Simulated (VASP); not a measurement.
# SiC (Cmc2_1) in VASP: notebook, part 2 of 2

VASP 6.6.1. The steps go on from the part before.

### 5 Band structure, LDA

This run uses another cell than the first one, of 10.50 Å³/atom, 1.015 times its volume.

POSCAR reads:

```
SiC                                     
1.0
    3.1404565028      0.0000000000      0.0000000000
    0.0000000000      5.0875395346      0.0000000000
    0.0000000000      0.0000000000      5.2563848932
  Si              C             
     4     4
Direct
     1.0000000000000000    0.9987546349211140    0.3329066609243895
     0.5000000000000000    0.9987546349211140    0.8329066609243895
     0.5000000000000000    0.4987546349211141    0.1670933390756106
     0.0000000000000000    0.4987546349211141    0.6670933390756105
     0.0000000000000000    0.6232453650788858    0.3305925829378974
     0.5000000000000000    0.6232453650788858    0.8305925829378975
     0.5000000000000000    0.1232453650788858    0.1694074170621026
     0.0000000000000000    0.1232453650788858    0.6694074170621025
```

INCAR.step1 reads:

```
ALGO = Fast ; EDIFF = 1E-6
ENCUT = 520 ; ISIF = 2
ISMEAR = 0 ; KPAR = 2
LASPH = T ; LCHARG = T
LREAL = F ; LWAVE = F
NBANDS = 26 ; NELM = 100
PREC = Accurate ; SIGMA = 0.02
```

KPOINTS.step1 reads:

```
k-points
0
Gamma
  8 5 5
```

INCAR.step2 reads:

```
ALGO = Fast ; EDIFF = 1E-6
ENCUT = 520 ; ICHARG = 11
ISIF = 2 ; ISMEAR = 0
KPAR = 2 ; LASPH = T
LCHARG = F ; LREAL = F
LWAVE = F ; NBANDS = 26
NELM = 100 ; PREC = Accurate
SIGMA = 0.05
```

KPOINTS.step2 reads:

```
path GXSYGZURTZ,YT,UX,SR
15
line-mode
reciprocal
 0.0000000000  0.0000000000  0.0000000000  G
 0.5000000000  0.0000000000  0.0000000000  X

 0.5000000000  0.0000000000  0.0000000000  X
 0.5000000000  0.5000000000  0.0000000000  S

 0.5000000000  0.5000000000  0.0000000000  S
 0.0000000000  0.5000000000  0.0000000000  Y

 0.0000000000  0.5000000000  0.0000000000  Y
 0.0000000000  0.0000000000  0.0000000000  G

 0.0000000000  0.0000000000  0.0000000000  G
 0.0000000000  0.0000000000  0.5000000000  Z

 0.0000000000  0.0000000000  0.5000000000  Z
 0.5000000000  0.0000000000  0.5000000000  U

 0.5000000000  0.0000000000  0.5000000000  U
 0.5000000000  0.5000000000  0.5000000000  R

 0.5000000000  0.5000000000  0.5000000000  R
 0.0000000000  0.5000000000  0.5000000000  T

 0.0000000000  0.5000000000  0.5000000000  T
 0.0000000000  0.0000000000  0.5000000000  Z

 0.0000000000  0.5000000000  0.0000000000  Y
 0.0000000000  0.5000000000  0.5000000000  T

 0.5000000000  0.0000000000  0.5000000000  U
 0.5000000000  0.0000000000  0.0000000000  X

 0.5000000000  0.5000000000  0.0000000000  S
 0.5000000000  0.5000000000  0.5000000000  R
```

Run with:

```console
cat potpaw_LDA.64/Si/POTCAR potpaw_LDA.64/C/POTCAR > POTCAR
cp INCAR.step1 INCAR
cp KPOINTS.step1 KPOINTS
mpirun -np 2 vasp_std > vasp.out
cp INCAR.step2 INCAR
cp KPOINTS.step2 KPOINTS
mpirun -np 2 vasp_std > vasp.out
```

It took 3 min on 2 MPI ranks of AMD EPYC 7R13 (Zen 3), shared host; peak memory 0.34 GiB.

The run converged. Its results:

```
Band gap on the k mesh  : 2.09 eV
Band gap along the path : 2.01 eV
```

Levels at the corners of the path, in eV from the valence-band top:
| point | band 12 | band 13 | band 14 | band 15 | band 16 | band 17 | band 18 | band 19 | band 20 | band 21 |
| --- | --- | --- | --- | --- | --- | --- | --- | --- | --- | --- |
| Γ | -1.61 | -1.25 | -0.29 | -0.28 | 0.00 | 2.10 | 3.76 | 4.46 | 5.82 | 6.11 |
| X | -4.78 | -3.05 | -3.05 | -2.79 | -2.79 | 2.92 | 2.92 | 6.86 | 6.86 | 7.47 |
| X | -4.78 | -3.05 | -3.05 | -2.79 | -2.79 | 2.92 | 2.92 | 6.86 | 6.86 | 7.47 |
| S | -4.70 | -2.25 | -2.25 | -2.25 | -2.25 | 4.57 | 4.57 | 4.57 | 4.57 | 6.60 |
| S | -4.70 | -2.25 | -2.25 | -2.25 | -2.25 | 4.57 | 4.57 | 4.57 | 4.57 | 6.60 |
| Y | -2.44 | -1.00 | -1.00 | -0.67 | -0.67 | 2.81 | 2.81 | 4.83 | 4.83 | 5.51 |
| Y | -2.44 | -1.00 | -1.00 | -0.67 | -0.67 | 2.81 | 2.81 | 4.83 | 4.83 | 5.51 |
| Γ | -1.61 | -1.25 | -0.29 | -0.28 | 0.00 | 2.10 | 3.76 | 4.46 | 5.82 | 6.11 |
| Γ | -1.61 | -1.25 | -0.29 | -0.28 | 0.00 | 2.10 | 3.76 | 4.46 | 5.82 | 6.11 |
| Z | -2.90 | -1.12 | -1.12 | -0.97 | -0.97 | 3.45 | 3.45 | 5.52 | 5.52 | 6.74 |
| Z | -2.90 | -1.12 | -1.12 | -0.97 | -0.97 | 3.45 | 3.45 | 5.52 | 5.52 | 6.74 |
| U | -3.48 | -3.23 | -3.23 | -1.20 | -1.20 | 2.76 | 2.76 | 4.03 | 4.03 | 6.75 |
| U | -3.48 | -3.23 | -3.23 | -1.20 | -1.20 | 2.76 | 2.76 | 4.03 | 4.03 | 6.75 |
| R | -2.52 | -2.39 | -2.39 | -2.39 | -2.39 | 3.09 | 3.09 | 3.09 | 3.09 | 5.00 |
| R | -2.52 | -2.39 | -2.39 | -2.39 | -2.39 | 3.09 | 3.09 | 3.09 | 3.09 | 5.00 |
| T | -3.04 | -2.09 | -2.09 | -2.09 | -2.09 | 3.95 | 3.95 | 3.95 | 3.95 | 7.03 |
| T | -3.04 | -2.09 | -2.09 | -2.09 | -2.09 | 3.95 | 3.95 | 3.95 | 3.95 | 7.03 |
| Z | -2.90 | -1.12 | -1.12 | -0.97 | -0.97 | 3.45 | 3.45 | 5.52 | 5.52 | 6.74 |
| Y | -2.44 | -1.00 | -1.00 | -0.67 | -0.67 | 2.81 | 2.81 | 4.83 | 4.83 | 5.51 |
| T | -3.04 | -2.09 | -2.09 | -2.09 | -2.09 | 3.95 | 3.95 | 3.95 | 3.95 | 7.03 |
| U | -3.48 | -3.23 | -3.23 | -1.20 | -1.20 | 2.76 | 2.76 | 4.03 | 4.03 | 6.75 |
| X | -4.78 | -3.05 | -3.05 | -2.79 | -2.79 | 2.92 | 2.92 | 6.86 | 6.86 | 7.47 |
| S | -4.70 | -2.25 | -2.25 | -2.25 | -2.25 | 4.57 | 4.57 | 4.57 | 4.57 | 6.60 |
| R | -2.52 | -2.39 | -2.39 | -2.39 | -2.39 | 3.09 | 3.09 | 3.09 | 3.09 | 5.00 |

Caveat: the log is that of the step along the path at fixed density, whose energy, stress, charges and moments have no meaning; the mesh misses the band edges, which the band path finds closer together. LDA gaps usually lie below the measured ones, often by a third to a half.

### 6 The runs side by side

```csv
level,potentials or basis,spin,cell,further INCAR settings,gap on the mesh (eV),pressure (GPa),largest force (eV/Å)
PBE,"VASP PAW PBE potentials, release 64 (Si, C)",off,"Cmc2_1, 10.35 Å³/atom",ALGO = Normal; EDIFF = 1e-06,2.42,3.2,0.01
PBE,"VASP PAW PBE potentials, release 64 (Si, C)","non-collinear, zero start, SOC","Cmc2_1, 10.35 Å³/atom",ALGO = Normal; EDIFF = 1e-06,-,3.2,0.01
LDA,"VASP PAW LDA potentials, release 64 (Si, C)",off,"Cmc2_1, 10.5 Å³/atom",ALGO = Fast; EDIFF = 1e-06; NBANDS = 26,2.09,-,-
```

Alike in all rows: task band structure; k mesh 8 × 5 × 5; cutoff (eV) 520; smearing gaussian 0.02 eV.

Caveats: the mesh misses the band edges, which the band path finds closer together (some runs).

Total energies depend on the potentials used, so only differences within one code and one set of settings carry meaning.
